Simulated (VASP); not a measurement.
# Te (Pm-3n) in VASP: a series of runs

The runs below take Te through single point, relaxation of cell and atoms, with PBE.

Everything below comes from runs of VASP 6.6.1. Logs are shortened: lines on timing, memory, paths and dates and some standing lists are left out, and cuts for length are marked.

## Step 1: The cell of the first run

Symmetry: Pm-3n, No. 223, cubic system. Conventional cell: a = 6.140 Å, b = 6.140 Å, c = 6.140 Å, α = 90.00°, β = 90.00°, γ = 90.00°. Within 4.5 Å of Te (site symmetry m-3) lie 12 Te at 3.43 Å. Te (site symmetry -4m2) has 14 Te at 3.07 to 3.76 Å within 4.0 Å.

## Step 2: Single point, PBE

The input, INCAR:

```
SYSTEM = Te
PREC     = Accurate       ! precision mode
ENCUT    = 520            ! plane-wave cutoff, eV
EDIFF    = 1E-7           ! SCF threshold, eV
ISMEAR   = 0              ! smearing method
SIGMA    = 0.1            ! smearing width, eV
LREAL    = .FALSE.        ! projectors in reciprocal space
LASPH    = .TRUE.         ! aspherical terms in the spheres
NELM     = 60             ! most SCF steps
ALGO     = Normal         ! electronic algorithm
ISIF     = 2              ! what is computed and relaxed
LWAVE    = .FALSE.        ! write WAVECAR
LCHARG   = .TRUE.         ! write CHGCAR
GGA      = PE             ! functional
LELF     = .TRUE.         ! ELF
LVHAR    = .TRUE.       
NBANDS   = 34             ! bands
```

The input, KPOINTS:

```
regular mesh
0
G
  6 6 6
  0 0 0
```

The input, POSCAR:

```
Te
1.0
    6.1395205817      0.0000000000      0.0000000000
    0.0000000000      6.1395205817      0.0000000000
    0.0000000000      0.0000000000      6.1395205817
Te
8
Direct
    0.5000000000      0.5000000000      0.5000000000
    0.0000000000      0.0000000000      0.0000000000
    0.2500000000      0.0000000000      0.5000000000
    0.5000000000      0.2500000000      0.0000000000
    0.5000000000      0.7500000000      0.0000000000
    0.7500000000      0.0000000000      0.5000000000
    0.0000000000      0.5000000000      0.7500000000
    0.0000000000      0.5000000000      0.2500000000
```

Potentials or basis: VASP PAW PBE potentials, release 64 (Te).

Run with:

```sh
> cat potpaw_PBE.64/Te/POTCAR > POTCAR
> mpirun -np 1 vasp_std > vasp.out
```

OUTCAR:

```text
SYSTEM = Te
   PREC = Accurate
   ENCUT = 520
   EDIFF = 1E-7
   ISMEAR = 0
   LREAL = .FALSE.
   LASPH = .TRUE.
   NELM = 60
   ISIF = 2
   GGA = PE

 ion  position               nearest neighbor table
   1  0.500  0.500  0.500-   3 3.43   4 3.43   5 3.43   6 3.43   7 3.43   8 3.43   4 3.43   5 3.43
                             3 3.43   6 3.43   7 3.43   8 3.43
   2  0.000  0.000  0.000-   3 3.43   4 3.43   5 3.43   6 3.43   7 3.43   8 3.43   3 3.43   6 3.43
                             7 3.43   8 3.43   4 3.43   5 3.43
   3  0.250  0.000  0.500-   6 3.07   6 3.07   1 3.43   2 3.43   1 3.43   2 3.43
   4  0.500  0.250  0.000-   5 3.07   5 3.07   1 3.43   1 3.43   2 3.43   2 3.43
   5  0.500  0.750  0.000-   4 3.07   4 3.07   1 3.43   1 3.43   2 3.43   2 3.43
   6  0.750  0.000  0.500-   3 3.07   3 3.07   1 3.43   2 3.43   1 3.43   2 3.43
   7  0.000  0.500  0.750-   8 3.07   8 3.07   1 3.43   2 3.43   2 3.43   1 3.43
   8  0.000  0.500  0.250-   7 3.07   7 3.07   1 3.43   2 3.43   2 3.43   1 3.43

  LATTYP: Found a simple cubic cell.
 ALAT       =     6.1395205817

  Lattice vectors:

 A1 = (   6.1395205817,   0.0000000000,   0.0000000000)
 A2 = (   0.0000000000,   6.1395205817,   0.0000000000)
 A3 = (   0.0000000000,   0.0000000000,   6.1395205817)

Analysis of symmetry for initial positions (statically):
=====================================================================
 Subroutine PRICEL returns:
 Original cell was already a primitive cell.

 Routine SETGRP: Setting up the symmetry group for a
 simple cubic supercell.

 Subroutine GETGRP returns: Found 48 space group operations
 (whereof 24 operations were pure point group operations)
 out of a pool of 48 trial point group operations.

The static configuration has the point symmetry T_h .
 The point group associated with its full space group is O_h .

Analysis of symmetry for dynamics (positions and initial velocities):
=====================================================================
 Subroutine PRICEL returns:
 Original cell was already a primitive cell.

 Routine SETGRP: Setting up the symmetry group for a
 simple cubic supercell.

 Subroutine GETGRP returns: Found 48 space group operations
 (whereof 24 operations were pure point group operations)
 out of a pool of 48 trial point group operations.

The dynamic configuration has the point symmetry T_h .
 The point group associated with its full space group is O_h .

 Subroutine INISYM returns: Found 48 space group operations
 (whereof 24 operations are pure point group operations),
 and found     1 'primitive' translations

----------------------------------------------------------------------------------------

                                     Primitive cell

  volume of cell :     231.4213

  direct lattice vectors                    reciprocal lattice vectors
     6.139520582  0.000000000  0.000000000     0.162879167  0.000000000  0.000000000
     0.000000000  6.139520582  0.000000000     0.000000000  0.162879167  0.000000000
     0.000000000  0.000000000  6.139520582     0.000000000  0.000000000  0.162879167

  length of vectors
     6.139520582  6.139520582  6.139520582     0.162879167  0.162879167  0.162879167

  position of ions in fractional coordinates (direct lattice)
     0.500000000  0.500000000  0.500000000
     0.000000000  0.000000000  0.000000000
     0.250000000  0.000000000  0.500000000
     0.500000000  0.250000000  0.000000000
     0.500000000  0.750000000  0.000000000
     0.750000000  0.000000000  0.500000000
     0.000000000  0.500000000  0.750000000
     0.000000000  0.500000000  0.250000000

  ion indices of the primitive-cell ions
   primitive index   ion index
                 1           1
                 2           2
                 3           3
                 4           4
                 5           5
                 6           6
                 7           7
                 8           8

----------------------------------------------------------------------------------------

 KPOINTS: regular mesh

Automatic generation of k-mesh.
 Grid dimensions read from file:
 generate k-points for:    6    6    6

 Generating k-lattice:

  Cartesian coordinates                     Fractional coordinates (reciprocal lattice)
     0.027146528  0.000000000  0.000000000     0.166666667  0.000000000  0.000000000
     0.000000000  0.027146528  0.000000000     0.000000000  0.166666667  0.000000000
     0.000000000  0.000000000  0.027146528     0.000000000  0.000000000  0.166666667

  Length of vectors
     0.027146528  0.027146528  0.027146528

  Shift w.r.t. Gamma in fractional coordinates (k-lattice)
     0.000000000  0.000000000  0.000000000

 Subroutine IBZKPT returns following result:
 ===========================================

 Found     20 irreducible k-points:

 Following reciprocal coordinates:
            Coordinates               Weight
  0.000000  0.000000  0.000000      1.000000
  0.166667  0.000000  0.000000      6.000000
  0.333333  0.000000  0.000000      6.000000
  0.500000  0.000000  0.000000      3.000000
  0.166667  0.166667  0.000000     12.000000
  0.333333  0.166667  0.000000     24.000000
[... 12 lines left out ...]
  0.500000  0.500000  0.333333      6.000000
  0.500000  0.500000  0.500000      1.000000
   k-points           NKPTS =     20   k-points in BZ     NKDIM =     20   number of bands    NBANDS=     34
   number of dos      NEDOS =    301   number of ions     NIONS =      8
   total plane-waves  NPLWV = 110592
   dimension x,y,z NGX =    48 NGY =   48 NGZ =   48
   dimension x,y,z NGXF=    96 NGYF=   96 NGZF=   96
   ions per type =               8
   NGX,Y,Z   is equivalent  to a cutoff of  13.00, 13.00, 13.00 a.u.
   NGXF,Y,Z  is equivalent  to a cutoff of  25.99, 25.99, 25.99 a.u.
 SYSTEM =  Te
   PREC   = accura    normal or accurate (medium, high low for compatibility)
   ISTART =      0    job   : 0-new  1-cont  2-samecut
   ICHARG =      2    charge: 1-file 2-atom 10-const
   ISPIN  =      1    spin polarized calculation?
   LNONCOLLINEAR =      F non collinear calculations
   LSORBIT =      F    spin-orbit coupling
   LASPH  =      T    aspherical Exc in radial PAW
   ENCUT  =  520.0 eV  38.22 Ry    6.18 a.u.  11.42 11.42 11.42*2*pi/ulx,y,z
   NELM   =     60;   NELMIN=  2; NELMDL= -5     # of ELM steps
   EDIFF  = 0.1E-06   stopping-criterion for ELM
   LREAL  =      F    real-space projection
   EDIFFG = 0.1E-05   stopping-criterion for IOM
   NSW    =      0    number of steps for IOM
   IBRION =     -1    ionic relax: 0-MD 1-quasi-New 2-CG
   NFREE  =      0    steps in history (QN), initial steepest desc. (CG)
   ISIF   =      2    stress and relaxation
   ISYM   =      2    0-nonsym 1-usesym 2-fastsym
   POTIM  = 0.5000    time-step for ionic-motion
   TEBEG  =    0.0;   TEEND  =   0.0 temperature during run
   PSTRESS=    0.0 pullay stress
   NELECT =      48.0000    total number of electrons
   NUPDOWN=      -1.0000    fix difference up-down
   EMIN   =  10.00;   EMAX   =-10.00  energy-range for DOS
   EFERMI =   0.00;   METHOD = LEGACY
   ISMEAR =     0;   SIGMA  =   0.10  broadening in eV -4-tet -1-fermi 0-gaus
   EFERMI_NEDOS =   21; number of points for ismear=-14 and -15
   IALGO  =     38    algorithm
   IMIX   =      4    mixing-type and parameters
     AMIX     =   0.40;   BMIX     =  1.00
     AMIX_MAG =   1.60;   BMIX_MAG =  1.00
  volume/ion in A,a.u.               =      28.93       195.21
  Fermi-wavevector in a.u.,A,eV,Ry     =   0.969068  1.831272 12.777125  0.939092
  Thomas-Fermi vector in A             =   2.099089
   LORBIT       =      0    0 simple, 1 ext, 2 COOP (PROOUT), +10 PAW based schemes
   GGA     = PE    functional components
   LHFCALC =     F    Hartree Fock is set to
   AEXX    =    0.0000 exact exchange contribution
   IVDW    =     0    specifies the selected vdW correction
   LEPSILON=     F    determine dielectric tensor
   LRPA    =     F    only Hartree local field effects (RPA)
 non-spin polarized calculation
 Gauss-broadening in eV      SIGMA  =   0.10
  energy-cutoff  :      520.00
  volume of cell :      231.42
 maximum number of plane-waves:      6302
 NGX is ok and might be reduce to    48
   NGX = 23   NGY = 23   NGZ = 23

 number of electron      48.0000002 magnetization

 Free energy of the ion-electron system (eV)
  ---------------------------------------------------
  ext. energy  EPLUGINS =         0.00000000
  ---------------------------------------------------
  free energy    TOTEN  =       -21.42591533 eV

  energy without entropy =      -21.37885904  energy(sigma->0) =      -21.40238719

 E-fermi :   7.5533     XC(G=0): -10.0051

 val. band max:        7.4922163746   @ k =   0.3333   0.3333   0.1667
 cond. band min:       7.5570649807   @ k =   0.5000   0.3333   0.0000
 fundamental gap:      0.0648486061
 Fermi energy:         7.5533251020

 k-point     1 :       0.0000    0.0000    0.0000
  band No.  band energies     occupation
      1      -6.2043      2.00000
      2      -3.9441      2.00000
      3      -3.9441      2.00000
      4      -3.8082      2.00000
      5      -2.3408      2.00000
      6      -2.2917      2.00000
[... 26 lines left out ...]
     33      12.8464      0.00000
     34      14.2539      0.00000

 k-point     2 :       0.1667    0.0000    0.0000
  band No.  band energies     occupation
      1      -6.1074      2.00000
      2      -4.1935      2.00000
      3      -3.8676      2.00000
      4      -3.7879      2.00000
      5      -2.4425      2.00000
      6      -2.3386      2.00000
[... 26 lines left out ...]
     33      13.1962      0.00000
     34      13.3613      0.00000
[... 627 lines left out ...]
     33      13.7717      0.00000
     34      13.8438      0.00000

 k-point    20 :       0.5000    0.5000    0.5000
  band No.  band energies     occupation
      1      -3.9492      2.00000
      2      -3.9492      2.00000
      3      -3.7525      2.00000
      4      -3.7525      2.00000
      5      -3.7525      2.00000
      6      -3.7525      2.00000
[... 26 lines left out ...]
     33      14.7605      0.00000
     34      14.7605      0.00000

------------------------ aborting loop because EDIFF is reached ----------------------------------------

  FORCE on cell =-STRESS in cart. coord.  units (eV):
  Direction    XX          YY          ZZ          XY          YZ          ZX
  --------------------------------------------------------------------------------------
  -------------------------------------------------------------------------------------
  Total       -0.1186414     -0.1186414     -0.1186414      0.0000000      0.0000000      0.0000000
  in kB       -0.8213788     -0.8213788     -0.8213788      0.0000000      0.0000000      0.0000000
  external PRESSURE =      -0.8213788 kB  Pullay stress =       0.0000000 kB

 VOLUME and BASIS-vectors are now :
 -----------------------------------------------------------------------------
  energy-cutoff  :      520.00
  volume of cell :      231.42
      direct lattice vectors                 reciprocal lattice vectors
     6.139520582  0.000000000  0.000000000     0.162879167  0.000000000  0.000000000
     0.000000000  6.139520582  0.000000000     0.000000000  0.162879167  0.000000000
     0.000000000  0.000000000  6.139520582     0.000000000  0.000000000  0.162879167

 POSITION                                       TOTAL-FORCE (eV/Angst)
 -----------------------------------------------------------------------------------
      3.06976      3.06976      3.06976        -0.000000     -0.000000      0.000000
      0.00000      0.00000      0.00000        -0.000000     -0.000000      0.000000
      1.53488      0.00000      3.06976        -0.000000      0.000000     -0.000000
      3.06976      1.53488      0.00000         0.000000     -0.000000     -0.000000
      3.06976      4.60464      0.00000         0.000000     -0.000000     -0.000000
      4.60464      0.00000      3.06976         0.000000      0.000000      0.000000
      0.00000      3.06976      4.60464        -0.000000     -0.000000      0.000000
      0.00000      3.06976      1.53488         0.000000      0.000000      0.000000
 -----------------------------------------------------------------------------------
    total drift:                               -0.000000     -0.000000      0.000000

  FREE ENERGIE OF THE ION-ELECTRON SYSTEM (eV)
  ---------------------------------------------------
  free  energy   TOTEN  =       -21.4259153343 eV

  energy  without entropy=      -21.3788590387  energy(sigma->0) =      -21.40238719
```

Run time: 3.4 min. Hardware: 1 thread of Oxide Virtual Turin-like, shared host; peak memory 0.35 GiB.

What came out:

| Property | Result |
| --- | --- |
| Free energy | -21.4259 eV |
| Pressure | -0.1 GPa |
| Band gap on the k mesh | zero (band 24 reaches 8.12 eV, above the bottom of band 25 at 6.76 eV) |

Levels at points of the mesh, in eV from the Fermi level:
```tsv
k point	band 22	band 23	band 24	band 25	band 26	band 27
(0.00, 0.00, 0.00)	-0.24	-0.24	0.07	0.07	0.07	1.45
(0.50, 0.00, 0.00)	-1.05	-0.42	-0.42	0.14	0.14	1.38
(0.50, 0.50, 0.00)	-0.61	-0.21	-0.21	0.28	0.28	0.41
(0.50, 0.50, 0.50)	-0.93	-0.80	-0.80	-0.80	-0.80	-0.37
```

Caveat: spin-orbit coupling is left out, which moves the levels of the heavy elements.

## Step 3: Relaxation of cell and atoms, PBE

This run uses another cell than the first one, of 33.81 Å³/atom, 1.169 times its volume.

The input, INCAR:

```
SYSTEM = Te
PREC = Accurate
ENCUT = 600
EDIFF = 1E-6
ISMEAR = 0
SIGMA = 0.1
LREAL = .FALSE.
LASPH = .TRUE.
NELM = 100
ALGO = Normal
ISIF = 3
LWAVE = .FALSE.
LCHARG = .FALSE.
GGA = PE
IBRION = 2
NSW = 90
EDIFFG = -0.04
```

The input, KPOINTS:

```
regular mesh
0
G
  4 4 4
  0 0 0
```

Edit POSCAR of step 2 so:

```diff
@@ -2,5 +2,5 @@
 1.0
-    6.1395205817      0.0000000000      0.0000000000
-    0.0000000000      6.1395205817      0.0000000000
-    0.0000000000      0.0000000000      6.1395205817
+    6.4669384210      0.0000000000      0.0000000000
+    0.0000000000      6.4669384210      0.0000000000
+    0.0000000000      0.0000000000      6.4669384210
 Te
```

Potentials or basis: VASP PAW PBE potentials, release 64 (Te).

Run with:

```sh
> cat potpaw_PBE.64/Te/POTCAR > POTCAR
> mpirun -np 1 vasp_std > vasp.out
```

Wall time 4.4 min (1 thread of Oxide Virtual Turin-like, shared host); peak memory 0.41 GiB.

The run converged. Its results:

```yaml
Free_energy: -21.3523 eV
Relaxed_volume: 29.13 Å³/atom
Relaxed_cell: a = 6.154 Å, b = 6.154 Å, c = 6.154 Å, α = 90.00°, β = 90.00°, γ = 90.00°
Space_group_after_relaxing_to_0.05_Å: Pm-3n (No. 223)
Energy_gained_by_relaxing: 88.4 meV/atom
Ionic_steps: 3
Pressure_after_relaxing: 0.0 GPa
```

Step by step:
```csv
step,energy change (eV),largest force (eV/Å),pressure (GPa),volume (Å³)
1,0.0000,0.0000,-5.23,270.46
2,-0.6982,0.0000,0.84,229.50
3,-0.7074,0.0000,0.01,233.08
```

Final structure:
```yaml
crystal:
  lattice:
    - [6.15413, 0.00000, 0.00000]
    - [0.00000, 6.15413, 0.00000]
    - [0.00000, 0.00000, 6.15413]
  atoms:
    - { symbol: Te, position: [0.50000, 0.50000, 0.50000] }
    - { symbol: Te, position: [0.00000, 0.00000, 0.00000] }
    - { symbol: Te, position: [0.25000, 0.00000, 0.50000] }
    - { symbol: Te, position: [0.50000, 0.25000, 0.00000] }
    - { symbol: Te, position: [0.50000, 0.75000, 0.00000] }
    - { symbol: Te, position: [0.75000, 0.00000, 0.50000] }
    - { symbol: Te, position: [0.00000, 0.50000, 0.75000] }
    - { symbol: Te, position: [0.00000, 0.50000, 0.25000] }
```

Levels at points of the mesh, in eV from the Fermi level:
```tsv
k point	band 22	band 23	band 24	band 25	band 26	band 27
(0.00, 0.00, 0.00)	-0.22	-0.22	0.09	0.09	0.09	1.46
(0.50, 0.00, 0.00)	-1.01	-0.40	-0.40	0.16	0.16	1.38
(0.50, 0.50, 0.00)	-0.58	-0.18	-0.18	0.30	0.30	0.43
(0.50, 0.50, 0.50)	-0.89	-0.76	-0.76	-0.76	-0.76	-0.34
```

Caveat: the bands computed are all filled at some k points, so no gap is given; spin-orbit coupling is left out, which moves the levels of the heavy elements.

The «fundamental gap» in VASP's log is the distance between the sampled levels on either side of the Fermi energy, which even a metal has on a finite mesh.

A closer look at the VASP input:

The output of one of the VASP runs behind these results (Te, PBE, 4×4×4 mesh) holds a warning:

```
Your highest band is occupied at some k-points! Unless you are
performing a calculation for an insulator or semiconductor, without
unoccupied bands, you have included TOO FEW BANDS!! Please increase
the parameter NBANDS in file INCAR to ensure that the highest band
is unoccupied at all k-points. It is always recommended to include
a few unoccupied bands to accelerate the convergence of
molecular-dynamics runs (even for insulators or semiconductors),
since the presence of unoccupied bands improves wavefunction
prediction and helps to suppress 'band-crossings'.
```

With 29 bands the highest one wasn't always empty. A run without an empty band can't tell whether further states should be occupied, and if they should, its results are off.

So the calculation was run again with this line in the INCAR, all else as before:

```
NBANDS = 41
```

The warning no longer appears.

|  | first run | second run |
| --- | --- | --- |
| energy per atom, σ → 0 (eV) | -2.6647 | -2.6687 |
| relaxed volume per atom (Å³) | 29.13 | 29.10 |
| relaxed length of the first cell vector (Å) | 6.154 | 6.152 |

With the change the energy per atom falls by 0.0040 eV. As far as this setting goes, the second run's values are the better ones. But the second run ends far from its input cell, whose plane waves it kept, so it should be relaxed again from there. The other settings and the input cell are as before, and weren't tested.

Both runs used VASP 6.6.1, the later one in a build with local bug fixes that don't change this comparison. The second took 5.4 min on one core of an Intel Xeon Platinum 8375C, on a shared host.
